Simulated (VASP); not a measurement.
# Ir in VASP: a series of runs, part 3 of 3

VASP 6.6.1.

### Step 5. Single point, PBEsol

INCAR reads:

```
PREC = Accurate
ENCUT = 520
EDIFF = 1E-6
ISMEAR = 0
SIGMA = 0.1
LREAL = False
LASPH = True
NELM = 100
ALGO = Normal
ISIF = 2
LWAVE = False
LCHARG = False
LDIPOL = True
IDIPOL = 3
DIPOL = 0.5 0.5 0.500
GGA = PS
NBANDS = 30
```

KPOINTS reads:

```
regular mesh
0
Gamma
  15 15 1
```

POSCAR reads:

```
Ir
1.0
    2.7083818992      0.0000000000      0.0000000000
   -1.3541909496      2.3455275278      0.0000000000
    0.0000000000      0.0000000000     23.8455382420
Ir
5
Direct
    0.6666666667      0.3333333333      0.3145242487
    0.3333333333      0.6666666667      0.4072621243
    0.0000000000      0.0000000000      0.5000000000
    0.6666666667      0.3333333333      0.5927378757
    0.3333333333      0.6666666667      0.6854757513
```

Potentials or basis: VASP PAW PBE potentials, release 64 (Ir).

Launch:

```sh
$ cat potpaw_PBE.64/Ir/POTCAR > POTCAR
$ mpirun -np 1 vasp_std > vasp.out
```

OUTCAR:

```text
PREC = Accurate
   ENCUT = 520
   EDIFF = 1E-6
   ISMEAR = 0
   LREAL = False
   LASPH = True
   NELM = 100
   ISIF = 2
   GGA = PS

 ion  position               nearest neighbor table
   1  0.667  0.333  0.315-   2 2.71   2 2.71   2 2.71
   2  0.333  0.667  0.407-   1 2.71   1 2.71   1 2.71   3 2.71   3 2.71   3 2.71
   3  0.000  0.000  0.500-   2 2.71   4 2.71   2 2.71   4 2.71   4 2.71   2 2.71
   4  0.667  0.333  0.593-   5 2.71   5 2.71   5 2.71   3 2.71   3 2.71   3 2.71
   5  0.333  0.667  0.685-   4 2.71   4 2.71   4 2.71

  LATTYP: Found a hexagonal cell.
 ALAT       =     2.7083818992
 C/A-ratio  =     8.8043485481

  Lattice vectors:

 A1 = (   2.7083818992,   0.0000000000,   0.0000000000)
 A2 = (  -1.3541909496,   2.3455275278,   0.0000000000)
 A3 = (   0.0000000000,   0.0000000000,  23.8455382420)

Analysis of symmetry for initial positions (statically):
=====================================================================
 Subroutine PRICEL returns:
 Original cell was already a primitive cell.

 Routine SETGRP: Setting up the symmetry group for a
 hexagonal supercell.

 Subroutine GETGRP returns: Found 12 space group operations
 (whereof 12 operations were pure point group operations)
 out of a pool of 24 trial point group operations.

The static configuration has the point symmetry D_3d.

Analysis of symmetry for dynamics (positions and initial velocities):
=====================================================================
 Subroutine PRICEL returns:
 Original cell was already a primitive cell.

 Routine SETGRP: Setting up the symmetry group for a
 hexagonal supercell.

 Subroutine GETGRP returns: Found 12 space group operations
 (whereof 12 operations were pure point group operations)
 out of a pool of 24 trial point group operations.

The dynamic configuration has the point symmetry D_3d.

 Subroutine INISYM returns: Found 12 space group operations
 (whereof 12 operations are pure point group operations),
 and found     1 'primitive' translations

----------------------------------------------------------------------------------------

[... 127 lines left out ...]
   LEPSILON=     F    determine dielectric tensor
   LRPA    =     F    only Hartree local field effects (RPA)
 non-spin polarized calculation
 Gauss-broadening in eV      SIGMA  =   0.10
  energy-cutoff  :      520.00
  volume of cell :      151.48
 maximum number of plane-waves:      4119
   NGX = 11   NGY = 11   NGZ = 89

 number of electron      45.0000002 magnetization

 dipolmoment           0.000000      0.000000     -0.000000 electrons x Angstroem

 Free energy of the ion-electron system (eV)
  ---------------------------------------------------
  ext. energy  EPLUGINS =         0.00000000
  ---------------------------------------------------
  free energy    TOTEN  =       -46.98873038 eV

  energy without entropy =      -46.96304335  energy(sigma->0) =      -46.97588686

 E-fermi :   1.7110     XC(G=0):  -7.3883

 val. band max:        1.6986198685   @ k =   0.2667   0.2667   0.0000
 cond. band min:       1.7117947125   @ k =   0.3333   0.1333   0.0000
 fundamental gap:      0.0131748440
 Fermi energy:         1.7110449438

 k-point     1 :       0.0000    0.0000    0.0000
  band No.  band energies     occupation
      1      -9.0987      2.00000
      2      -8.0198      2.00000
      3      -6.8159      2.00000
      4      -6.1969      2.00000
      5      -6.1178      2.00000
      6      -2.4574      2.00000
[... 781 lines left out ...]
     29       7.3545      0.00000
     30       7.8708      0.00000

 [... further k-points ...]

------------------------ aborting loop because EDIFF is reached ----------------------------------------

 vacuum level on the upper side and lower side of the slab       (xc-potential included)        -0.215        -0.215

  FORCE on cell =-STRESS in cart. coord.  units (eV):
  Direction    XX          YY          ZZ          XY          YZ          ZX
  --------------------------------------------------------------------------------------
  -------------------------------------------------------------------------------------
  Total       -4.5947061     -4.5947061     -2.5987879      0.0000000      0.0000000      0.0000000
  in kB      -48.5971444    -48.5971444    -27.4867792      0.0000000      0.0000000      0.0000000
  external PRESSURE =     -41.5603560 kB  Pullay stress =       0.0000000 kB

 VOLUME and BASIS-vectors are now :
 -----------------------------------------------------------------------------
  energy-cutoff  :      520.00
  volume of cell :      151.48
      direct lattice vectors                 reciprocal lattice vectors
     2.708381899  0.000000000  0.000000000     0.369224148  0.213171661  0.000000000
    -1.354190950  2.345527528  0.000000000     0.000000000  0.426343323  0.000000000
     0.000000000  0.000000000 23.845538242     0.000000000  0.000000000  0.041936566

 POSITION                                       TOTAL-FORCE (eV/Angst)
 -----------------------------------------------------------------------------------
      1.35419      0.78184      7.50000        -0.000000     -0.000000      0.484736
     -0.00000      1.56369      9.71138        -0.000000     -0.000000     -0.390322
      0.00000      0.00000     11.92277        -0.000000      0.000000      0.000000
      1.35419      0.78184     14.13415        -0.000000      0.000000      0.390322
     -0.00000      1.56369     16.34554         0.000000      0.000000     -0.484736
 -----------------------------------------------------------------------------------
    total drift:                               -0.000000     -0.000000      0.000000

  FREE ENERGIE OF THE ION-ELECTRON SYSTEM (eV)
  ---------------------------------------------------
  free  energy   TOTEN  =       -46.9887303760 eV

  energy  without entropy=      -46.9630433480  energy(sigma->0) =      -46.97588686

 vacuum level on the upper side and lower side of the slab         7.235         7.235
```

OSZICAR:

```text
N       E                     dE             d eps       ncg     rms          rms(c)
DAV:   1     0.460352319028E+03    0.46035E+03   -0.18727E+04  1620   0.132E+03
DAV:   2    -0.128735288228E+02   -0.47323E+03   -0.43247E+03  1656   0.409E+02
DAV:   3    -0.485168320485E+02   -0.35643E+02   -0.32371E+02  2200   0.110E+02
[... 19 lines left out ...]
DAV:  23    -0.469887241240E+02   -0.28572E-05   -0.64020E-07  1070   0.859E-03    0.825E-04
DAV:  24    -0.469887260003E+02   -0.18763E-05   -0.15668E-07  1034   0.194E-03    0.826E-04
DAV:  25    -0.469887284685E+02   -0.24682E-05   -0.90852E-08  1058   0.193E-03    0.193E-03
DAV:  26    -0.469887294914E+02   -0.10229E-05   -0.32147E-08   936   0.140E-03    0.147E-03
DAV:  27    -0.469887303760E+02   -0.88462E-06   -0.45621E-08   978   0.162E-03
   1 F= -.46988730E+02 E0= -.46975887E+02  d E =-.256870E-01
```

stdout:

```text
POSCAR found type information on POSCAR Ir
 POSCAR found :  1 types and       5 ions
 scaLAPACK will be used
 -----------------------------------------------------------------------------
|                                                                             |
|                                                                             |
|     You enforced a specific xc type in the INCAR file but a different [...] |
|     I HOPE YOU KNOW WHAT YOU ARE DOING!                                     |
|                                                                             |
 -----------------------------------------------------------------------------

 LDA part: xc-table for (Slater+PW92), standard interpolation
 POSCAR, INCAR and KPOINTS ok, starting setup
 FFT: planning ... GRIDC
 FFT: planning ... GRID_SOFT
 FFT: planning ... GRID
 WAVECAR not read
 entering main loop
```

Wall time 3.1 min (1 thread of Intel Xeon Platinum 8259CL at 2.50GHz (Skylake/Cascade Lake), shared host); peak memory 0.29 GiB.

What came out:

- Free energy: -46.9887 eV
- Largest force: 0.485 eV/Å
- Band gap on the k mesh: zero (an odd number of electrons rules out a gap without spin polarisation)

Forces in eV/Å, atoms in the order of the input:
```
Ir   0.000  0.000  0.485
Ir   0.000  0.000 -0.390
Ir   0.000  0.000  0.000
Ir   0.000  0.000  0.390
Ir   0.000  0.000 -0.485
```

Levels at points of the mesh, in eV from the Fermi level:
```csv
k point,band 20,band 21,band 22,band 23,band 24,band 25
"(0.00, 0.00, 0.00)",-1.20,-1.20,-1.04,-1.04,-0.48,-0.44
```

Caveat: the PAW data sets were made with another functional, which shifts forces and pressure a little; spin-orbit coupling is left out, which moves the levels of the heavy elements.

### Step 6. Relaxation of the atoms, PBEsol

INCAR reads:

```
SYSTEM = Ir
PREC     = Accurate       ! precision mode
ENCUT    = 520            ! plane-wave cutoff, eV
EDIFF    = 1E-6           ! SCF threshold, eV
ISMEAR   = 0              ! smearing method
SIGMA    = 0.1            ! smearing width, eV
LREAL    = .FALSE.        ! projectors in reciprocal space
LASPH    = .TRUE.         ! aspherical terms in the spheres
NELM     = 100            ! most SCF steps
ALGO     = Normal         ! electronic algorithm
ISIF     = 2              ! what is computed and relaxed
LWAVE    = .FALSE.        ! write WAVECAR
LCHARG   = .FALSE.        ! write CHGCAR
LDIPOL   = .TRUE.       
IDIPOL   = 3            
DIPOL    = 0.5 0.5 0.500
GGA      = PS             ! functional
IBRION   = 2              ! ionic algorithm
NSW      = 80             ! ionic steps
EDIFFG   = -0.02          ! ionic threshold
```

KPOINTS reads:

```
regular mesh
0
G
  15 15 1
  0 0 0
```

POSCAR is that of step 5.

Potentials or basis: VASP PAW PBE potentials, release 64 (Ir).

Launch:

```sh
$ cat potpaw_PBE.64/Ir/POTCAR > POTCAR
$ mpirun -np 1 vasp_std > vasp.out
```

Wall time 12 min (1 thread of Intel Xeon (Emerald Rapids), shared host); peak memory 0.31 GiB.

It converged, with:

- Free energy: -47.0115 eV
- Energy gained by relaxing: 4.5 meV/atom
- Ionic steps: 6
- Largest force after relaxing: 0.010 eV/Å

Forces on the atoms (eV/Å):
```
Ir   0.000  0.000 -0.007
Ir   0.000  0.000  0.010
Ir   0.000  0.000  0.000
Ir   0.000  0.000 -0.010
Ir   0.000  0.000  0.007
```

Step by step:
| step | energy change (eV) | largest force (eV/Å) | pressure (GPa) |
| --- | --- | --- | --- |
| 1 | 0.0000 | 0.4848 | -4.16 |
| 2 | -0.0171 | 0.1956 | -3.41 |
| 3 | -0.0173 | 0.1355 | -3.49 |
| 4 | -0.0198 | 0.1021 | -3.27 |
| 5 | -0.0225 | 0.0341 | -2.81 |
| 6 | -0.0227 | 0.0101 | -2.64 |

Final structure:
```yaml
crystal:
  lattice:
    - [2.70838, 0.00000, 0.00000]
    - [-1.35419, 2.34553, 0.00000]
    - [0.00000, 0.00000, 23.84554]
  atoms:
    - { symbol: Ir, position: [0.66667, 0.33333, 0.31650] }
    - { symbol: Ir, position: [0.33333, 0.66667, 0.40733] }
    - { symbol: Ir, position: [0.00000, 0.00000, 0.50000] }
    - { symbol: Ir, position: [0.66667, 0.33333, 0.59267] }
    - { symbol: Ir, position: [0.33333, 0.66667, 0.68350] }
```

Levels at points of the mesh, in eV from the Fermi level:
```
           k point  band 18  band 19  band 20  band 21  band 22  band 23  band 24  band 25  band 26  band 27
(0.00, 0.00, 0.00)    -3.05    -2.70    -1.21    -1.21    -1.12    -1.12    -0.53    -0.53    -0.49     0.12
```

Caveat: the highest band isn't always empty, so the run may have too few bands; the PAW data sets were made with another functional, which shifts forces and pressure a little; spin-orbit coupling is left out, which moves the levels of the heavy elements.

### Step 7. The runs side by side

```csv
task,cell,dipole correction,gap on the mesh (eV),largest force (eV/Å)
single point,"a = 2.708, b = 2.708, c = 23.846 Å, angles 90.0, 90.0, 120.0°, 5 atoms, atomic positions A",no,none,0.48
single point,"a = 2.708, b = 2.708, c = 15.846 Å, angles 90.0, 90.0, 120.0°, 5 atoms, atomic positions A",yes,none,0.48
single point,"a = 2.708, b = 2.708, c = 21.634 Å, angles 90.0, 90.0, 120.0°, 4 atoms, atomic positions B",yes,none,0.48
single point,"a = 2.708, b = 2.708, c = 23.846 Å, angles 90.0, 90.0, 120.0°, 5 atoms, atomic positions A",yes,none,0.48
relaxation of the atoms,"atoms relaxed from a = 2.708, b = 2.708, c = 23.846 Å, angles 90.0, 90.0, 120.0°, 5 atoms, atomic positions A",yes,-,0.01
```

Alike in all rows: level PBEsol; potentials or basis VASP PAW PBE potentials, release 64 (Ir); no spin polarisation; k mesh 15 × 15 × 1; cutoff (eV) 520; smearing gaussian 0.1 eV.

Caveats: the PAW data sets were made with another functional, which shifts forces and pressure a little; spin-orbit coupling is left out, which moves the levels of the heavy elements; there is no dipole correction, which matters where the two faces differ (at least some runs); the highest band isn't always empty, so the run may have too few bands (at least some runs).

Absolute energies hang on the potentials; compare differences alone.

The gap in the log of VASP goes by the Fermi energy; the results here count the filled bands.

Refining the calculation:

There is a warning in the output of one of the VASP runs behind these results (Ir, PBEsol, 15×15×1 mesh):

```
Your highest band is occupied at some k-points! Unless you are
performing a calculation for an insulator or semiconductor, without
unoccupied bands, you have included TOO FEW BANDS!! Please increase
the parameter NBANDS in file INCAR to ensure that the highest band
is unoccupied at all k-points. It is always recommended to include
a few unoccupied bands to accelerate the convergence of
molecular-dynamics runs (even for insulators or semiconductors),
since the presence of unoccupied bands improves wavefunction
prediction and helps to suppress 'band-crossings'.
```

With 27 bands the highest one wasn't always empty. A run without an empty band can't tell whether further states should be occupied, and if they should, its results are off.

The run was repeated with this line in the INCAR, and nothing else changed:

```
NBANDS = 38
```

The warning no longer appears.

|  | first run | second run |
| --- | --- | --- |
| energy per atom, σ → 0 (eV) | -9.4001 | -9.4001 |
| pressure (GPa) | -2.64 | -2.64 |

Here the values hardly move, which could only be known by checking.

Both runs used VASP 6.6.1, the later one in a build with local bug fixes. The second took 7.0 min on one core of an Intel Xeon 6975P-C, on a shared host.
